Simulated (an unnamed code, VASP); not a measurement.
# Cross-check of V4P4O19 (V_O hop (2.5 A)) between VASP and the unnamed code, part 2 of 2

Wanted: the spread between two codes on one cell, functional and k mesh. The unnamed-code run is a path of several images between two structures; VASP solves one of them, and the two are compared there.

VASP 6.6.1 and the unnamed code.

So far: Starting point; the unnamed code: path of images, PBEsol.

## (3) VASP: single point, PBEsol

Level of this step: VASP Kohn-Sham DFT of a periodic cell, PBEsol, VASP PAW PBE potentials, recommended, no spin polarisation; plane waves and PAW (V_sv, P, O) (VASP).

The same cell, functional and mesh now go to VASP, with its own data sets.

Lines of VASP's logs that name or quote its potential files are left out.

The input, INCAR:

```
PREC     = Accurate       # precision mode
ENCUT    = 520            # plane-wave cutoff, eV
EDIFF    = 1E-6           # SCF threshold, eV
ISMEAR   = 0              # smearing method
SIGMA    = 0.01           # smearing width, eV
LREAL    = Auto         
LASPH    = T              # aspherical terms in the spheres
NELM     = 60             # most SCF steps
ALGO     = Normal         # electronic algorithm
ISIF     = 2              # what is computed and relaxed
LWAVE    = F              # write WAVECAR
LCHARG   = F              # write CHGCAR
GGA      = PS             # functional
NELECT   = 184.0        
NBANDS   = 112            # bands
```

The input, POSCAR:

```
V4P4O19
1.0
    7.2313535300      0.0000000000      0.0231587300
    0.0000000000      7.0112621600      0.0000000000
   -3.2540769700      0.0000000000      6.4985597700
V P O
4 4 19
Direct
    0.1916492413      0.7244213501      0.4793732392
    0.7297047612      0.2155042795      0.4705187107
    0.2086327760      0.2540265874      0.9574974379
    0.7200781276      0.8031697962      0.9698718067
   -0.0101728424      0.8671741066      0.7657328341
    0.4978861614      0.3783778069      0.7473406048
    0.0346516023      0.1141232465      0.2623948341
    0.5668265709      0.5496327069      0.1525542661
    0.1613826453     -0.0054606431      0.9249722701
    0.6373756302      0.5007286734      0.9616086350
    0.3699561318      0.5261322307      0.5809646167
    0.8125655562      0.9795995134      0.6010517948
    0.3421072995      0.4893330076      0.0661262256
    0.8435152589      0.0232814002      0.0773211720
    0.2033290228      0.9627279434      0.3913767432
    0.7064909810      0.4696037496      0.3630885380
    0.9548124025      0.2026491048      0.4044452695
    0.1321517267      0.2583643228      0.1754374160
    0.6012716553      0.7648430308      0.1504561544
    0.0945568181      0.7440008491      0.6606487185
    0.6355016870      0.2816194795      0.6692759230
    0.3797212659      0.2407463822      0.8169851976
    0.9087965325      0.7267272117      0.8766366131
    0.0025661792      0.6514071070      0.2781197118
    0.5336560083      0.1456867504      0.2745744084
    0.0079535213      0.3255701966      0.7687629234
    0.5254048277      0.8624029258      0.7672178864
```

The input, KPOINTS:

```
Automatic mesh
0
Gamma
  1 1 1
  0.25 0.25 0.25
```

Potentials, in the order of the species: V_sv, P and O (PBE family, release 64).

On the command line:

```
$ mpirun -np 1 vasp_std > vasp.out
```

Numbers of over 12 decimals in the logs are rounded to 6 here.

The log of the run:

```text
[banner, memory and clock lines left out]
POSCAR found type information on POSCAR V P O
 POSCAR found :  3 types and      27 ions
|                                                                             |
|                                                                             |
|     You enforced a specific xc type in the INCAR file but a different       |
|     [... a line on the potential file left out ...]
|     I HOPE YOU KNOW WHAT YOU ARE DOING!                                     |
|                                                                             |

 LDA part: xc-table for (Slater+PW92), standard interpolation
 POSCAR, INCAR and KPOINTS ok, starting setup
 FFT: planning ... GRIDC
 FFT: planning ... GRID_SOFT
 FFT: planning ... GRID
 WAVECAR not read
 entering main loop
N       E                     dE             d eps       ncg     rms          rms(c)
DAV:   1     0.203030873419E+04    0.20303E+04   -0.10454E+05   464   0.164E+03
DAV:   2    -0.628672484610E+02   -0.20932E+04   -0.20022E+04   512   0.455E+02
DAV:   3    -0.274885724119E+03   -0.21202E+03   -0.21042E+03   480   0.157E+02
DAV:   4    -0.280124126625E+03   -0.52384E+01   -0.52119E+01   544   0.256E+01
DAV:   5    -0.280275228948E+03   -0.15110E+00   -0.15091E+00   560   0.414E+00    0.103E+02
DAV:   6    -0.250795872469E+03    0.29479E+02   -0.33899E+02   616   0.898E+01    0.652E+01
DAV:   7    -0.248226253877E+03    0.25696E+01   -0.29904E+02   576   0.120E+02    0.524E+01
DAV:   8    -0.233374000923E+03    0.14852E+02   -0.22564E+01   568   0.241E+01    0.230E+01
DAV:   9    -0.227479473490E+03    0.58945E+01   -0.68224E+00   640   0.160E+01    0.485E+00
DAV:  10    -0.227411909569E+03    0.67564E-01   -0.14037E+00   504   0.419E+00    0.382E+00
DAV:  11    -0.227315439527E+03    0.96470E-01   -0.13415E-01   520   0.245E+00    0.262E+00
DAV:  12    -0.227291995081E+03    0.23444E-01   -0.16991E-01   472   0.209E+00    0.215E+00
DAV:  13    -0.227291421776E+03    0.57330E-03   -0.65622E-02   464   0.140E+00    0.127E+00
DAV:  14    -0.227285608069E+03    0.58137E-02   -0.17109E-02   496   0.669E-01    0.113E+00
DAV:  15    -0.227283702326E+03    0.19057E-02   -0.74401E-03   464   0.395E-01    0.713E-01
DAV:  16    -0.227282387201E+03    0.13151E-02   -0.17308E-03   480   0.261E-01    0.346E-01
DAV:  17    -0.227281833929E+03    0.55327E-03   -0.70894E-04   544   0.167E-01    0.128E-01
DAV:  18    -0.227281713935E+03    0.11999E-03   -0.10723E-04   512   0.718E-02    0.557E-02
DAV:  19    -0.227281698518E+03    0.15417E-04   -0.33045E-05   504   0.345E-02    0.272E-02
DAV:  20    -0.227281698386E+03    0.13161E-06   -0.18669E-05   480   0.290E-02    0.147E-02
DAV:  21    -0.227281700260E+03   -0.18742E-05   -0.41262E-06   432   0.900E-03    0.930E-03
DAV:  22    -0.227281700412E+03   -0.15156E-06   -0.10477E-06   264   0.568E-03
   1 F= -.22728170E+03 E0= -.22728170E+03  d E =-.113454E-50
[... lines that VASP prints between these steps are left out ...]
```

Hardware: 1 MPI rank of an x86-64 processor (model not recorded), shared host.

From OUTCAR (step 3):

```text
 ion  position               nearest neighbor table
   1  0.192  0.724  0.479-  24 1.58  20 1.75  15 1.80  11 1.81
   2  0.730  0.216  0.471-  25 1.58  12 1.87  17 1.89  21 1.91  16 1.92  26 2.34
   3  0.209  0.254  0.957-  26 1.57   9 1.85  18 1.90  13 1.90  22 1.93
   4  0.720  0.803  0.970-  27 1.57  14 1.78  23 1.85  19 1.88  10 2.20   8 2.73
   5  0.990  0.867  0.766-  12 1.53  23 1.54   9 1.55  20 1.55
   6  0.498  0.378  0.747-  21 1.51  22 1.52  11 1.55  10 1.67
   7  0.035  0.114  0.262-  17 1.52  18 1.52  14 1.57  15 1.57
   8  0.567  0.550  0.153-  16 1.52  13 1.52  19 1.53  10 1.71   4 2.73
   9  0.161  0.995  0.925-   5 1.55   3 1.85
  10  0.637  0.501  0.962-   6 1.67   8 1.71   4 2.20
  11  0.370  0.526  0.581-   6 1.55   1 1.81
  12  0.813  0.980  0.601-   5 1.53   2 1.87
  13  0.342  0.489  0.066-   8 1.52   3 1.90
  14  0.844  0.023  0.077-   7 1.57   4 1.78
  15  0.203  0.963  0.391-   7 1.57   1 1.80
  16  0.706  0.470  0.363-   8 1.52   2 1.92
  17  0.955  0.203  0.404-   7 1.52   2 1.89
  18  0.132  0.258  0.175-   7 1.52   3 1.90
  19  0.601  0.765  0.150-   8 1.53   4 1.88
  20  0.095  0.744  0.661-   5 1.55   1 1.75
  21  0.636  0.282  0.669-   6 1.51   2 1.91
  22  0.380  0.241  0.817-   6 1.52   3 1.93
  23  0.909  0.727  0.877-   5 1.54   4 1.85
  24  0.003  0.651  0.278-   1 1.58
  25  0.534  0.146  0.275-   2 1.58
  26  0.008  0.326  0.769-   3 1.57   2 2.34
  27  0.525  0.862  0.767-   4 1.57

----------------------------------------------------------------------------------------

  volume of cell :     330.0113

  direct lattice vectors                    reciprocal lattice vectors
     7.231353530  0.000000000  0.023158730     0.138065291  0.000000000  0.069134562
     0.000000000  7.011262160  0.000000000     0.000000000  0.142627672  0.000000000
    -3.254076970  0.000000000  6.498559770    -0.000492019  0.000000000  0.153633877

[...]
41      -5.0428      2.00000
     42      -4.9794      2.00000
     43      -4.8988      2.00000
     44      -4.7404      2.00000
     45      -4.6036      2.00000
     46      -4.4463      2.00000
     47      -4.3214      2.00000
     48      -4.1817      2.00000
     49      -4.0777      2.00000
     50      -3.8739      2.00000
     51      -3.3422      2.00000
     52      -2.8876      2.00000
     53      -2.8067      2.00000
     54      -2.6894      2.00000
     55      -2.6234      2.00000
     56      -2.5460      2.00000
     57      -2.4652      2.00000
     58      -2.3689      2.00000
     59      -2.2857      2.00000
     60      -2.1862      2.00000
     61      -2.1438      2.00000
     62      -2.0063      2.00000
     63      -1.8882      2.00000
     64      -1.8467      2.00000
     65      -1.7223      2.00000
     66      -1.6113      2.00000
     67      -1.5388      2.00000
     68      -1.4115      2.00000
     69      -1.2392      2.00000
     70      -1.1597      2.00000
     71      -1.0474      2.00000
     72      -1.0177      2.00000
     73      -0.8858      2.00000
     74      -0.8443      2.00000
     75      -0.7276      2.00000
     76      -0.6577      2.00000
     77      -0.5406      2.00000
     78      -0.4426      2.00000
     79      -0.3398      2.00000
     80      -0.2797      2.00000
     81      -0.1930      2.00000
     82      -0.0872      2.00000
     83       0.0440      2.00000
     84       0.0934      2.00000
     85       0.2460      2.00000
     86       0.3067      2.00000
     87       0.3780      2.00000
     88       0.5714      2.00000
     89       0.6297      2.00000
     90       0.6838      2.00000
     91       0.7580      2.00000
     92       0.9335      2.00000
     93       3.2762      0.00000
     94       3.3243      0.00000
     95       3.5254      0.00000
[...]
103       4.7244      0.00000
    104       4.7842      0.00000

 k-point     2 :      -0.2500    0.2500   -0.2500
  band No.  band energies     occupation
      1     -63.0826      2.00000
      2     -63.0794      2.00000
      3     -63.0290      2.00000
      4     -62.9738      2.00000
      5     -37.1946      2.00000
      6     -37.1904      2.00000
      7     -37.1692      2.00000
      8     -37.1292      2.00000
      9     -37.0982      2.00000
     10     -37.0734      2.00000
     11     -37.0270      2.00000
     12     -37.0224      2.00000
     13     -37.0080      2.00000
     14     -37.0003      2.00000
     15     -36.9357      2.00000
     16     -36.9195      2.00000
     17     -19.8717      2.00000
     18     -19.2539      2.00000
     19     -19.0653      2.00000
     20     -18.7766      2.00000
     21     -17.4829      2.00000
     22     -17.0727      2.00000
     23     -16.9606      2.00000
     24     -16.8416      2.00000
     25     -16.7591      2.00000
     26     -16.7120      2.00000
     27     -16.6295      2.00000
     28     -16.6154      2.00000
     29     -16.5676      2.00000
     30     -16.4835      2.00000
     31     -16.4447      2.00000
     32     -15.0632      2.00000
     33     -14.9584      2.00000
     34     -14.9169      2.00000
     35     -14.8642      2.00000
     36      -8.2720      2.00000
     37      -7.0413      2.00000
     38      -6.9131      2.00000
     39      -6.3423      2.00000
     40      -5.5389      2.00000
     41      -5.0852      2.00000
     42      -5.0129      2.00000
     43      -4.8102      2.00000
     44      -4.6796      2.00000
     45      -4.5757      2.00000
     46      -4.4596      2.00000
     47      -4.3431      2.00000
     48      -4.1872      2.00000
     49      -4.0642      2.00000
     50      -3.7728      2.00000
     51      -3.3962      2.00000
     52      -2.9422      2.00000
     53      -2.7989      2.00000
     54      -2.7132      2.00000
[...]
104       4.7933      0.00000
 [bands above 104 left out]

------------------------ aborting loop because EDIFF is reached ----------------------------------------

  FORCE on cell =-STRESS in cart. coord.  units (eV):
  Direction    XX          YY          ZZ          XY          YZ          ZX
  --------------------------------------------------------------------------------------
  augment   385.00591   383.45080   388.09420    -0.60942     0.77071     4.40268
  -------------------------------------------------------------------------------------
  Total      -13.8537435    -13.6872944    -20.5855206      0.0655686      1.1951616      2.0629682
  in kB      -67.2587692    -66.4506723    -99.9409850      0.3183303      5.8024097     10.0155384
  external PRESSURE =     -77.8834755 kB  Pullay stress =       0.0000000 kB

 VOLUME and BASIS-vectors are now :
 -----------------------------------------------------------------------------
  energy-cutoff  :      520.00
  volume of cell :      330.01
      direct lattice vectors                 reciprocal lattice vectors
     7.231353530  0.000000000  0.023158730     0.138065291  0.000000000  0.069134562
     0.000000000  7.011262160  0.000000000     0.000000000  0.142627672  0.000000000
    -3.254076970  0.000000000  6.498559770    -0.000492019  0.000000000  0.153633877

 POSITION                                       TOTAL-FORCE (eV/Angst)
 -----------------------------------------------------------------------------------
     -0.17403      5.07911      3.11967         0.339703      0.176745      0.294613
      3.74565      1.51096      3.07459         0.212031      0.151661      0.471234
     -1.60707      1.78105      6.22719         0.278665     -0.168775      0.426961
      2.05110      5.63123      6.31945         0.275363     -0.145178      0.445543
      4.66604      6.07998      4.99908         0.032836     -0.073892     -0.029616
      1.16849      2.65291      4.86817         0.058832      0.007807     -0.062716
     -0.60328      0.80015      1.70599         0.014637      0.069667      0.009122
      3.60250      3.85362      1.00451        -0.039077     -0.000583     -0.030820
     -1.84292      6.97298      6.01472        -0.012502      0.001512      0.002026
      1.47994      3.51074      6.26383        -0.043082     -0.011725      0.018433
      0.78478      3.68885      3.78400        -0.071972     -0.082959      0.155624
      3.92008      6.86823      3.92479         0.021783      0.002630     -0.006889
      2.25872      3.43084      0.43765         0.035721      0.022779     -0.004975
      5.84815      0.16323      0.52201         0.004919      0.011579      0.007965
      0.19677      6.74994      2.54809        -0.034558      0.042040     -0.016490
      3.92737      3.29251      2.37591         0.005497     -0.013239      0.012204
      5.58849      1.42083      2.65042         0.044064     -0.002670     -0.025222
      0.38475      1.81146      1.14315        -0.018186     -0.023831      0.030576
      3.85841      5.36252      0.99167        -0.021238      0.007164      0.032971
     -1.46603      5.21639      4.29545        -0.052931     -0.007138      0.089447
      2.41766      1.97451      4.36405        -0.011839      0.038006     -0.001527
      0.08737      1.68794      5.31802         0.000184      0.018539     -0.006440
      3.71919      5.09528      5.71792         0.011242      0.000192     -0.041686
     -0.88647      4.56719      1.80744        -0.233723     -0.150693     -0.439189
      2.96557      1.02145      1.79670        -0.262810     -0.165237     -0.446308
     -2.44410      2.28266      4.99604        -0.282874      0.158365     -0.425362
      1.30280      6.04653      4.99798        -0.250684      0.137236     -0.459477
 -----------------------------------------------------------------------------------
    total drift:                                0.007000     -0.036512      0.009281

  FREE ENERGIE OF THE ION-ELECTRON SYSTEM (eV)
  ---------------------------------------------------
  free  energy   TOTEN  =      -227.2817004118 eV

  energy  without entropy=     -227.2817004118  energy(sigma->0) =     -227.28170041
```

This run has no spin polarisation, so a moment on V, if there is one, isn't seen. The cell is charged against a uniform background.

The run ends at a pressure of -7.79 GPa, with forces up to 0.54 eV/Å.

## (4) Side by side

Known differences besides the potentials themselves: fixed occupations in the unnamed code, narrow Gaussian smearing in VASP; the cutoff is 420 eV in the unnamed code and 520 eV in VASP (PREC = Accurate, projectors in real space); the unnamed code makes its cores anew for this functional, VASP keeps those of its PBE data sets. Total energies have different zeros and are not compared.

Forces on 7 of the 27 atoms, those with the largest forces and the largest differences (eV/Å; atoms numbered as in POSCAR):

```csv
atom,"unnamed code x, y, z","VASP x, y, z"
V2,"0.001, 0.001, -0.004","0.212, 0.152, 0.471"
V3,"0.001, 0.000, -0.001","0.279, -0.169, 0.427"
V4,"0.004, 0.005, 0.002","0.275, -0.145, 0.446"
O24,"0.002, -0.001, 0.001","-0.234, -0.151, -0.439"
O25,"0.001, 0.000, 0.001","-0.263, -0.165, -0.446"
O26,"0.001, -0.002, 0.000","-0.283, 0.158, -0.425"
O27,"0.000, 0.000, 0.000","-0.251, 0.137, -0.459"
```

The forces differ by 170 meV/Å r.m.s., where the r.m.s. force is 0.002 eV/Å in the unnamed code and 0.170 eV/Å in VASP: the atoms lie near their places of rest in the unnamed code, so a percentage would say little (all taken over all components). The cell carries a charge of +2 e against a uniform background, so its pressure also hangs on how the neutralising background is counted, and in a defect's cell a gap may be the spacing between its levels.

## (5) Results

| Quantity | Value |
| --- | --- |
| r.m.s. force difference (single point, PBEsol) | 170 meV/Å |

The r.m.s. force difference is 170 meV/Å (single point, PBEsol), beyond the 12 meV/Å picked in this series as the mark of a large difference. What causes the difference of the single point, PBEsol pair stays open here. How closely two codes agree says nothing of how well the functional describes the real material.

## A fault in the set-up: VASP summed other k points than those typed

The KPOINTS of VASP's single point of V4P4O19 at PBEsol asks for a 1×1×1 mesh shifted by a quarter step, which is 1 point. The lattice's rotations don't map that mesh onto itself, and VASP adds its images, so it ran on 2 points. The two programs therefore didn't have the same mesh.

The rerun sets ISYM = -1, which keeps the points as typed. Changes to INCAR:

```diff
+ISYM = -1
```

The runs side by side:

| run | k points | pressure (GPa) | largest force (eV/Å) |
| --- | --- | --- | --- |
| first run | 2 | -7.79 | 0.544 |
| the same again | 2 | -7.79 | 0.544 |
| rerun | 1 | -7.78 | 0.569 |

The first run was on 1 MPI rank of an x86-64 processor (model not recorded), shared host. The new runs used another build of VASP 6.6.1, on 2 MPI ranks of AMD EPYC (Zen 4) in a virtual machine, shared host.

The largest force goes from 0.544 to 0.569 eV/Å (+4.6 %). Single force components change by up to 0.118 eV/Å. The rerun's values are the ones to compare with the unnamed code's, although the first run had more k points.

The r.m.s. difference from the unnamed code's forces goes from 170 to 170 meV/Å.

[Lines on the potential files, build, host, timing and source positions are cut from VASP's logs without a mark.]

[Logs are printed without paths, hosts, clocks, repeated set-up lines and the standing remarks that a program may print on its own settings, such as how far it seeks lower states.]

[Hosts, paths, dates, database ids (printed as entryN), source tags and the programs' standing remarks are cut or masked in the printed files.]

[VASP runs that did not converge can be left out without a line of their own.]
